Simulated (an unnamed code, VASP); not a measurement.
# GeF2 in two plane-wave programs

Aim: how closely do two programs agree when they are given the same cell, functional and k mesh? The cell is taken from a series of runs on this material, whose earlier steps may have relaxed, scaled, displaced or heated it; both programs get it as it stands.

Calculated with the unnamed code; plane waves, with VASP 6.6.1 beside it; PBE.

**1. The structure**

The cell holds 3 atoms: 1 Ge and 2 F. Its edges and angles: a = 3.629 Å, b = 3.629 Å, c = 27.600 Å, α = 90.0°, β = 90.0°, γ = 120.0°. Vacuum lies along c.

Coordinates:

```cif
data_structure
_symmetry_space_group_name_H-M 'P 1'
_symmetry_Int_Tables_number 1
_cell_length_a 3.6291
_cell_length_b 3.6291
_cell_length_c 27.6000
_cell_angle_alpha 90.000
_cell_angle_beta 90.000
_cell_angle_gamma 120.000
_cell_volume 314.80
loop_
_atom_site_label
_atom_site_type_symbol
_atom_site_fract_x
_atom_site_fract_y
_atom_site_fract_z
_atom_site_occupancy
Ge1 Ge 0.00000 0.00000 0.36232 1
F2 F 0.33333 0.66667 0.39678 1
F3 F 0.66667 0.33333 0.32786 1
```

**2. VASP: zone-centre phonons, PBE, pair 1**

Second derivatives magnify differences that forces hide, and they need a tight electronic threshold.

Lines of VASP's logs that name or quote its potential files are left out.

The input, INCAR:

```
SYSTEM = GeF2
PREC = Accurate
ENCUT = 600
EDIFF = 1E-08
NELM = 120
ISMEAR = 0
SIGMA = 0.01
LREAL = .FALSE.
ALGO = Normal
GGA = PE
NBANDS = 20
LORBIT = 11
LWAVE = .FALSE.
LCHARG = .FALSE.
ISIF = 2
LDIPOL = .TRUE.
IDIPOL = 3
DIPOL = 0.5 0.5 0.362
LVHAR = .TRUE.
IBRION = 8
LASPH = .TRUE.
GGA_COMPAT = .FALSE.
EFERMI = MIDGAP
NELMDL = -8
KPAR = 2
```

The input, POSCAR:

```
GeF2
1.0
    3.6291131142      0.0000000000      0.0000000000
   -1.8145565571      3.1429041501      0.0000000000
    0.0000000000      0.0000000000     27.6000000000
Ge F
1 2
Direct
    0.0000000000      0.0000000000      0.3623188406
    0.3333333333      0.6666666667      0.3967803973
    0.6666666667      0.3333333333      0.3278572839
```

The input, KPOINTS:

```
Automatic mesh
0
Gamma
9 9 1
0 0 0
```

PAW data sets: Ge_d and F (PBE family, release 64).

On the command line:

```
> mpirun -np 2 vasp_std
```

Numbers of over 12 decimals in the logs are rounded to 6 here.

The program printed:

```text
[banner, memory and clock lines left out]
running    2 mpi-ranks, on    1 nodes
 distrk:  each k-point on    1 cores,    2 groups
 distr:  one band on    1 cores,    1 groups

 POSCAR found type information on POSCAR GeF
 POSCAR found :  2 types and       3 ions
 LDA part: xc-table for (Slater+PW92), standard interpolation
 POSCAR, INCAR and KPOINTS ok, starting setup
 FFT: planning ... GRIDC
 FFT: planning ... GRID_SOFT
 FFT: planning ... GRID
 WAVECAR not read
 entering main loop
       N       E                     dE             d eps       ncg     rms          rms(c)
DAV:   1     0.293354204598E+03    0.29335E+03   -0.12756E+04   500   0.141E+03
DAV:   2     0.355339223922E+02   -0.25782E+03   -0.24605E+03   680   0.314E+02
DAV:   3    -0.140612378890E+02   -0.49595E+02   -0.49403E+02   616   0.158E+02
DAV:   4    -0.155253265482E+02   -0.14641E+01   -0.14610E+01   664   0.355E+01
DAV:   5    -0.155493331719E+02   -0.24007E-01   -0.24003E-01   564   0.426E+00
DAV:   6    -0.155505772587E+02   -0.12441E-02   -0.12441E-02   684   0.875E-01
DAV:   7    -0.155505879208E+02   -0.10662E-04   -0.10662E-04   616   0.683E-02
DAV:   8    -0.155505888377E+02   -0.91691E-06   -0.91684E-06   684   0.206E-02    0.775E+00
DAV:   9    -0.137636264120E+02    0.17870E+01   -0.99022E+00   664   0.325E+01    0.285E+00
DAV:  10    -0.137414857354E+02    0.22141E-01   -0.41197E-01   512   0.428E+00    0.165E+00
DAV:  11    -0.137244360926E+02    0.17050E-01   -0.10493E-01   516   0.334E+00    0.306E-01
DAV:  12    -0.137243217512E+02    0.11434E-03   -0.15742E-02   656   0.123E+00    0.105E-01
DAV:  13    -0.137252279309E+02   -0.90618E-03   -0.14794E-03   500   0.421E-01    0.320E-02
DAV:  14    -0.137252793460E+02   -0.51415E-04   -0.12825E-04   660   0.127E-01    0.107E-02
[...]
DAV:  20    -0.137255155742E+02   -0.65745E-05   -0.99629E-08   604   0.174E-03    0.289E-04
DAV:  21    -0.137255206463E+02   -0.50721E-05   -0.13747E-07   440   0.197E-03    0.214E-04
DAV:  22    -0.137255217656E+02   -0.11193E-05   -0.15250E-08   536   0.110E-03    0.117E-04
DAV:  23    -0.137255222849E+02   -0.51931E-06   -0.41022E-09   512   0.462E-04    0.673E-05
DAV:  24    -0.137255224676E+02   -0.18268E-06   -0.15769E-09   512   0.611E-04    0.211E-05
DAV:  25    -0.137255225722E+02   -0.10465E-06   -0.60879E-10   484   0.275E-04    0.897E-06
DAV:  26    -0.137255226070E+02   -0.34740E-07   -0.18966E-10   472   0.109E-04    0.482E-06
DAV:  27    -0.137255226149E+02   -0.78971E-08    0.17189E-10   416   0.480E-05
   1 F= -.13725523E+02 E0= -.13725523E+02  d E =0.000000E+00
 Linear response reoptimize wavefunctions to high precision
DAV:   1    -0.137255226192E+02   -0.43542E-08    0.17765E-10   416   0.478E-05
DAV:   2    -0.137255226193E+02   -0.69122E-10    0.17185E-10   348   0.186E-05
 Linear response DOF=           4
 Linear response progress:
  Degree of freedom:   1/  4
       N       E                     dE             d eps       ncg     rms          rms(c)
RMM:   1    -0.186408847063E+00   -0.18641E+00    0.23876E+00  1217   0.319E+01
RMM:   2    -0.191075972892E+00   -0.46671E-02   -0.99249E-03  1826   0.765E-01    0.823E-02
RMM:   3    -0.190608628874E+00    0.46734E-03   -0.98645E-04  1904   0.249E-01    0.440E-02
RMM:   4    -0.190019748812E+00    0.58888E-03   -0.21380E-04  1990   0.133E-01    0.829E-03
RMM:   5    -0.189991090023E+00    0.28659E-04   -0.38677E-05  2129   0.541E-02    0.341E-03
RMM:   6    -0.189978783044E+00    0.12307E-04   -0.93507E-06  2103   0.268E-02    0.667E-04
RMM:   7    -0.189980199204E+00   -0.14162E-05   -0.24944E-06  2152   0.142E-02    0.410E-04
RMM:   8    -0.189981768948E+00   -0.15697E-05   -0.90668E-07  2167   0.819E-03    0.311E-04
RMM:   9    -0.189990212371E+00   -0.84434E-05   -0.52846E-07  2136   0.502E-03    0.220E-04
RMM:  10    -0.189987045305E+00    0.31671E-05    0.33489E-08  2180   0.327E-03    0.101E-04
RMM:  11    -0.189987419687E+00   -0.37438E-06   -0.64242E-07  2219   0.214E-03    0.117E-04
RMM:  12    -0.189987267986E+00    0.15170E-06   -0.41529E-07  2182   0.147E-03    0.164E-04
RMM:  13    -0.189988728817E+00   -0.14608E-05   -0.37174E-07  2209   0.106E-03    0.620E-05
RMM:  14    -0.189989340229E+00   -0.61141E-06   -0.45798E-07  2296   0.738E-04    0.234E-05
[...]
RMM:  18    -0.189989970794E+00    0.41372E-07   -0.25691E-07  2199   0.197E-04    0.103E-06
RMM:  19    -0.189989972692E+00   -0.18974E-08   -0.16222E-07  1998   0.144E-04    0.405E-06
RMM:  20    -0.189989954834E+00    0.17858E-07   -0.11897E-07  2090   0.107E-04    0.808E-06
RMM:  21    -0.189989970660E+00   -0.15826E-07   -0.91421E-08  1972   0.795E-05    0.842E-06
RMM:  22    -0.189990009316E+00   -0.38657E-07   -0.64106E-08  2181   0.600E-05    0.623E-06
RMM:  23    -0.189990077132E+00   -0.67816E-07   -0.40045E-08  2299   0.461E-05    0.107E-06
RMM:  24    -0.189990092033E+00   -0.14901E-07   -0.29190E-08  2149   0.331E-05    0.380E-07
RMM:  25    -0.189990094906E+00   -0.28734E-08   -0.20817E-08  1838   0.249E-05    0.599E-07
 first order change of Fermi-energy  -0.16858E-04
 force on displaced ion       1 direction 1 :   2.630   0.000   0.000
 Linear response progress:
  Degree of freedom:   2/  4
       N       E                     dE             d eps       ncg     rms          rms(c)
RMM:   1    -0.212551054066E+00   -0.21255E+00    0.31451E+00   668   0.346E+01
RMM:   2    -0.210576720914E+00    0.19743E-02   -0.13690E-02   973   0.107E+00    0.312E-01
RMM:   3    -0.203539792619E+00    0.70369E-02   -0.11465E-02   939   0.701E-01    0.239E-01
RMM:   4    -0.202318788370E+00    0.12210E-02   -0.26911E-03   980   0.326E-01    0.833E-02
RMM:   5    -0.201644534548E+00    0.67425E-03   -0.14206E-03   990   0.200E-01    0.396E-02
RMM:   6    -0.201956688883E+00   -0.31215E-03   -0.63135E-04  1024   0.103E-01    0.195E-02
RMM:   7    -0.202237929573E+00   -0.28124E-03   -0.22981E-04  1045   0.657E-02    0.115E-02
RMM:   8    -0.202378535658E+00   -0.14061E-03   -0.54222E-05   990   0.286E-02    0.420E-03
RMM:   9    -0.202451982733E+00   -0.73447E-04   -0.29171E-05  1022   0.151E-02    0.221E-03
RMM:  10    -0.202509297498E+00   -0.57315E-04   -0.28196E-05  1003   0.128E-02    0.999E-04
RMM:  11    -0.202515099430E+00   -0.58019E-05   -0.71775E-06  1064   0.537E-03    0.739E-04
RMM:  12    -0.202510932483E+00    0.41669E-05   -0.51772E-06  1035   0.401E-03    0.342E-04
RMM:  13    -0.202505294794E+00    0.56377E-05   -0.30914E-06  1038   0.185E-03    0.281E-04
RMM:  14    -0.202498840869E+00    0.64539E-05   -0.14716E-06  1031   0.127E-03    0.118E-04
[...]
RMM:  18    -0.202492384351E+00    0.25355E-06   -0.11395E-07  1024   0.116E-04    0.464E-06
RMM:  19    -0.202492284120E+00    0.10023E-06   -0.63716E-08   998   0.912E-05    0.200E-06
RMM:  20    -0.202492287119E+00   -0.29986E-08   -0.10319E-07  1009   0.324E-05    0.147E-06
RMM:  21    -0.202492315657E+00   -0.28538E-07   -0.35242E-08   998   0.227E-05    0.548E-07
RMM:  22    -0.202492355160E+00   -0.39504E-07   -0.24923E-08   983   0.142E-05    0.582E-07
RMM:  23    -0.202492417003E+00   -0.61842E-07   -0.12474E-08   966   0.120E-05    0.362E-07
RMM:  24    -0.202492428819E+00   -0.11816E-07   -0.83812E-09   942   0.834E-06    0.141E-07
RMM:  25    -0.202492431835E+00   -0.30161E-08   -0.40356E-09   839   0.679E-06    0.143E-07
 first order change of Fermi-energy   0.13680E+00
 force on displaced ion       1 direction 3 :   0.000   0.000   1.905
 Linear response progress:
  Degree of freedom:   3/  4
       N       E                     dE             d eps       ncg     rms          rms(c)
RMM:   1    -0.534948672206E+00   -0.53495E+00    0.69404E-01  3520   0.444E+00
RMM:   2    -0.530162732179E+00    0.47859E-02   -0.10237E-02  2904   0.747E-01    0.901E-02
RMM:   3    -0.531320908958E+00   -0.11582E-02   -0.57485E-04  2876   0.188E-01    0.492E-02
RMM:   4    -0.532602316147E+00   -0.12814E-02   -0.19261E-04  2824   0.106E-01    0.102E-02
RMM:   5    -0.532761120038E+00   -0.15880E-03   -0.21787E-05  3161   0.350E-02    0.419E-03
RMM:   6    -0.532666683880E+00    0.94436E-04   -0.31256E-06  3088   0.140E-02    0.891E-04
RMM:   7    -0.532683661024E+00   -0.16977E-04   -0.42505E-07  3118   0.537E-03    0.331E-04
RMM:   8    -0.532687681296E+00   -0.40203E-05   -0.15037E-07  3256   0.266E-03    0.562E-05
RMM:   9    -0.532688131525E+00   -0.45023E-06    0.44079E-08  3221   0.966E-04    0.338E-05
RMM:  10    -0.532687925287E+00    0.20624E-06    0.11427E-07  3381   0.410E-04    0.163E-05
RMM:  11    -0.532687949839E+00   -0.24552E-07    0.14760E-09  3259   0.192E-04    0.120E-05
RMM:  12    -0.532687920257E+00    0.29582E-07    0.19534E-08  3318   0.105E-04    0.276E-06
RMM:  13    -0.532687898944E+00    0.21313E-07    0.12185E-09  3283   0.497E-05    0.139E-06
RMM:  14    -0.532687893649E+00    0.52956E-08    0.37965E-09  2876   0.218E-05    0.163E-06
 first order change of Fermi-energy   0.28568E-04
 force on displaced ion       2 direction 1 :  -0.942   0.001   0.001
 Linear response progress:
  Degree of freedom:   4/  4
       N       E                     dE             d eps       ncg     rms          rms(c)
RMM:   1    -0.569975341328E+00   -0.56998E+00    0.47701E-01  1030   0.435E+00
RMM:   2    -0.550879770649E+00    0.19096E-01   -0.13529E-02   913   0.903E-01    0.134E-01
RMM:   3    -0.551405370292E+00   -0.52560E-03   -0.16402E-03   907   0.316E-01    0.678E-02
RMM:   4    -0.551718314567E+00   -0.31294E-03   -0.40130E-04   954   0.154E-01    0.289E-02
RMM:   5    -0.552174541842E+00   -0.45623E-03   -0.63241E-05   909   0.622E-02    0.133E-02
RMM:   6    -0.552442434020E+00   -0.26789E-03   -0.27315E-05   889   0.372E-02    0.472E-03
RMM:   7    -0.552451670850E+00   -0.92368E-05   -0.20666E-06   937   0.122E-02    0.243E-03
RMM:   8    -0.552462120272E+00   -0.10449E-04   -0.19052E-06   904   0.711E-03    0.126E-03
RMM:   9    -0.552468529315E+00   -0.64090E-05   -0.65220E-07   912   0.419E-03    0.787E-04
RMM:  10    -0.552488293854E+00   -0.19765E-04   -0.15945E-06   926   0.466E-03    0.335E-04
RMM:  11    -0.552490042811E+00   -0.17490E-05   -0.63309E-08   942   0.150E-03    0.239E-04
RMM:  12    -0.552487015829E+00    0.30270E-05   -0.22241E-07   928   0.140E-03    0.118E-04
RMM:  13    -0.552483263244E+00    0.37526E-05   -0.48456E-08   972   0.679E-04    0.832E-05
RMM:  14    -0.552480360321E+00    0.29029E-05   -0.16157E-07   934   0.558E-04    0.401E-05
RMM:  15    -0.552478409962E+00    0.19504E-05    0.53772E-08   939   0.337E-04    0.201E-05
RMM:  16    -0.552477481602E+00    0.92836E-06   -0.90367E-08   943   0.176E-04    0.106E-05
RMM:  17    -0.552476848287E+00    0.63331E-06    0.58011E-08  1022   0.121E-04    0.672E-06
RMM:  18    -0.552476639847E+00    0.20844E-06   -0.35809E-08   937   0.809E-05    0.246E-06
RMM:  19    -0.552476631618E+00    0.82294E-08   -0.49598E-09   983   0.411E-05    0.184E-06
 first order change of Fermi-energy  -0.19210E+01
 force on displaced ion       2 direction 3 :   0.000  -0.000  -6.137
 Linear response finished
```

From OUTCAR (step 2):

```text
ion  position               nearest neighbor table
   1  0.000  0.000  0.362-   3 2.30   2 2.30   3 2.30   2 2.30   3 2.30   2 2.30
   2  0.333  0.667  0.397-   1 2.30   1 2.30   1 2.30
   3  0.667  0.333  0.328-   1 2.30   1 2.30   1 2.30

  LATTYP: Found a hexagonal cell.
 ALAT       =     3.6291131142
 C/A-ratio  =     7.6051638876

 Subroutine GETGRP returns: Found 12 space group operations
 (whereof  6 operations were pure point group operations)

The static configuration has the point symmetry C_3v.
 The point group associated with its full space group is D_3d.

 Found     12 irreducible k-points:

   k-points           NKPTS =     12   k-points in BZ     NKDIM =     12   number of bands    NBANDS=     20

   dimension x,y,z NGX =    30 NGY =   30 NGZ =  224
   dimension x,y,z NGXF=    60 NGYF=   60 NGZF=  448

   ENCUT  =  600.0 eV  44.10 Ry    6.64 a.u.   7.25  7.25 55.12*2*pi/ulx,y,z

   NELECT =      28.0000    total number of electrons

 k-points in reciprocal lattice and weights: Automatic mesh
   0.00000000  0.00000000  0.00000000       0.012
   0.11111111  0.00000000  0.00000000       0.074
   0.22222222  0.00000000  0.00000000       0.074
   0.33333333  0.00000000  0.00000000       0.074
   0.44444444  0.00000000  0.00000000       0.074
   0.11111111  0.11111111  0.00000000       0.074
   0.22222222  0.11111111  0.00000000       0.148
   0.33333333  0.11111111  0.00000000       0.148
   0.44444444  0.11111111  0.00000000       0.074
   0.22222222  0.22222222  0.00000000       0.074
   0.33333333  0.22222222  0.00000000       0.148
   0.33333333  0.33333333  0.00000000       0.025

 dipolmoment           0.000000      0.000000      0.000001 electrons x Angstroem

 average (electrostatic) potential at core
       1 -84.2219       2 -83.8955       3 -83.8955

  Total       -0.3997832     -0.3997832     -0.0906820      0.0000000     -0.0000000      0.0000000
  in kB       -2.0346720     -2.0346720     -0.4615206      0.0000000     -0.0000000      0.0000000
  external PRESSURE =      -1.5102882 kB  Pullay stress =       0.0000000 kB

  energy-cutoff  :      600.00
  volume of cell :      314.80
      direct lattice vectors                 reciprocal lattice vectors
     3.629113114  0.000000000  0.000000000     0.275549416  0.159088530  0.000000000
    -1.814556557  3.142904150  0.000000000     0.000000000  0.318177059  0.000000000
     0.000000000  0.000000000 27.600000000     0.000000000  0.000000000  0.036231884

 POSITION                                       TOTAL-FORCE (eV/Angst)
 -----------------------------------------------------------------------------------
      0.00000      0.00000     10.00000         0.000000     -0.000000     -0.000000
     -0.00000      2.09527     10.95114         0.000000     -0.000000      0.006388
      1.81456      1.04763      9.04886        -0.000000      0.000000     -0.006388
 -----------------------------------------------------------------------------------
    total drift:                                0.000000      0.000000      0.000366

 Eigenvectors and eigenvalues of the dynamical matrix
 ----------------------------------------------------

   1 f  =   10.500860 THz    65.978849 2PiTHz  350.270987 cm-1    43.428048 meV
             X         Y         Z           dx          dy          dz
      0.000000  0.000000 10.000000    -0.000000   -0.000000   -0.266268
     -0.000000  2.095269 10.951139     0.000000    0.000000    0.681580
      1.814557  1.047635  9.048861    -0.000000   -0.000000    0.681580

   2 f  =    7.519724 THz    47.247817 2PiTHz  250.830982 cm-1    31.099064 meV
             X         Y         Z           dx          dy          dz
      0.000000  0.000000 10.000000    -0.000000   -0.000000    0.000000
     -0.000000  2.095269 10.951139     0.000000    0.000000    0.707107
      1.814557  1.047635  9.048861    -0.000000   -0.000000   -0.707107

   3 f  =    6.396863 THz    40.192674 2PiTHz  213.376371 cm-1    26.455286 meV
             X         Y         Z           dx          dy          dz
      0.000000  0.000000 10.000000    -0.000000    0.000000   -0.000000
     -0.000000  2.095269 10.951139    -0.707107   -0.000006   -0.000000
      1.814557  1.047635  9.048861     0.707107    0.000006   -0.000000

   4 f  =    6.396863 THz    40.192674 2PiTHz  213.376371 cm-1    26.455286 meV
             X         Y         Z           dx          dy          dz
      0.000000  0.000000 10.000000     0.000000    0.000000    0.000000
     -0.000000  2.095269 10.951139    -0.000006    0.707107   -0.000000
      1.814557  1.047635  9.048861     0.000006   -0.707107    0.000000

   5 f  =    0.017575 THz     0.110424 2PiTHz    0.586224 cm-1     0.072683 meV
             X         Y         Z           dx          dy          dz
      0.000000  0.000000 10.000000     0.066172   -0.805474    0.000000
     -0.000000  2.095269 10.951139     0.034096   -0.415035   -0.000000
      1.814557  1.047635  9.048861     0.034096   -0.415035    0.000000

   6 f  =    0.017575 THz     0.110424 2PiTHz    0.586224 cm-1     0.072683 meV
             X         Y         Z           dx          dy          dz
      0.000000  0.000000 10.000000    -0.805474   -0.066172    0.000000
     -0.000000  2.095269 10.951139    -0.415035   -0.034096    0.000000
      1.814557  1.047635  9.048861    -0.415035   -0.034096    0.000000

   7 f/i=    3.913411 THz    24.588688 2PiTHz  130.537349 cm-1    16.184561 meV
             X         Y         Z           dx          dy          dz
      0.000000  0.000000 10.000000    -0.000000   -0.000000   -0.963899
     -0.000000  2.095269 10.951139     0.000000    0.000000   -0.188280
      1.814557  1.047635  9.048861     0.000000    0.000000   -0.188280

   8 f/i=    5.052549 THz    31.746104 2PiTHz  168.534908 cm-1    20.895656 meV
             X         Y         Z           dx          dy          dz
      0.000000  0.000000 10.000000    -0.000064    0.588925   -0.000000
     -0.000000  2.095269 10.951139     0.000062   -0.571475   -0.000000
      1.814557  1.047635  9.048861     0.000062   -0.571475   -0.000000

   9 f/i=    5.052549 THz    31.746104 2PiTHz  168.534908 cm-1    20.895656 meV
             X         Y         Z           dx          dy          dz
      0.000000  0.000000 10.000000     0.588925    0.000064   -0.000000
     -0.000000  2.095269 10.951139    -0.571475   -0.000062    0.000000
      1.814557  1.047635  9.048861    -0.571475   -0.000062   -0.000000

 ELASTIC MODULI CONTR FROM IONIC RELAXATION (kBar)
 Direction    XX          YY          ZZ          XY          YZ          ZX
 --------------------------------------------------------------------------------
 XX        -134.2434   -133.3535   -109.2020      0.0000      3.1826     -0.0000
 YY        -133.3535   -134.2434   -109.2020      0.0000     -3.1826     -0.0000
 ZZ        -109.2020   -109.2020    -89.1272      0.0000     -0.0000     -0.0000
 XY           0.0000      0.0000      0.0000     -0.4449     -0.0000      4.3154
 YZ           3.1826     -3.1826     -0.0000     -0.0000    -22.7659      0.0000
 ZX          -0.0000     -0.0000     -0.0000      4.3154      0.0000    -41.8556
 --------------------------------------------------------------------------------

 vacuum level on the upper side and lower side of the slab         1.143         1.143
```

The gap is read on the k-mesh alone, so it is an upper bound where the band edges lie off the mesh. Energies printed during the response cycles are not total energies of the cell.

**Correction: the dipole correction in a response run**

The input of VASP's phonon run in step 2 combines linear response (IBRION = 8) with the dipole correction (LDIPOL). VASP doesn't warn of that, but in this version the combination can spoil the modes that move atoms along the normal. The modes show it: a free slab can be moved in any direction at no cost, so three of them must be zero, yet only two lie within 10 cm⁻¹ of zero.

The rerun leaves the dipole correction out. Changes to INCAR:

```diff
-LDIPOL = .TRUE.
-IDIPOL = 3
-DIPOL = 0.5 0.5 0.362
-LVHAR = .TRUE.
-KPAR = 2
+KPAR = 4
```

KPAR shares the k points among the ranks. The runs side by side:

| run | LDIPOL |
| --- | --- |
| first run | on |
| rerun | off |
| finite displacements | on |

The modes in cm⁻¹, with imaginary ones negative and each column sorted, so that a row need not be the same vibration throughout:

| no. | first run | rerun | finite displacements |
| --- | --- | --- | --- |
| 1 | -168.5 | -168.5 | -167.5 |
| 2 | -168.5 | -168.5 | -167.5 |
| 3 | -130.5 | -0.1 | -0.1 |
| 4 | 0.6 | 0.6 | 0.3 |
| 5 | 0.6 | 0.6 | 0.3 |
| 6 | 213.4 | 213.4 | 214.2 |
| 7 | 213.4 | 213.4 | 214.2 |
| 8 | 250.8 | 250.0 | 250.3 |
| 9 | 350.3 | 270.1 | 274.9 |

Finite displacements (IBRION = 6) are an independent check, and do work with the dipole correction. Row by row, the rerun and that check differ by at most 4.8 cm⁻¹. The first run was on 2 MPI ranks of AMD EPYC 9R14 (Zen 4), shared host. The new runs used another build of VASP 6.6.1, on 4 MPI ranks of AMD EPYC (Zen 5) in a virtual machine, shared host.

Row by row, the first run and the rerun differ most at no. 3 (-130.5 against -0.1 cm⁻¹) and no. 9 (350.3 against 270.1 cm⁻¹). The new values replace the first ones. The other numbers above are still those of the first settings.

(Part 1 of 3 ends here.)

[Lines on the potential files, build, host, timing and source positions are cut from VASP's logs without a mark.]

[Logs are printed without paths, hosts, clocks, repeated set-up lines and the standing remarks that a program may print on its own settings, such as how far it seeks lower states.]

[Hosts, paths, dates, database ids (printed as entryN), source tags and the programs' standing remarks are cut or masked in the printed files.]

[VASP runs that did not converge can be left out without a line of their own.]
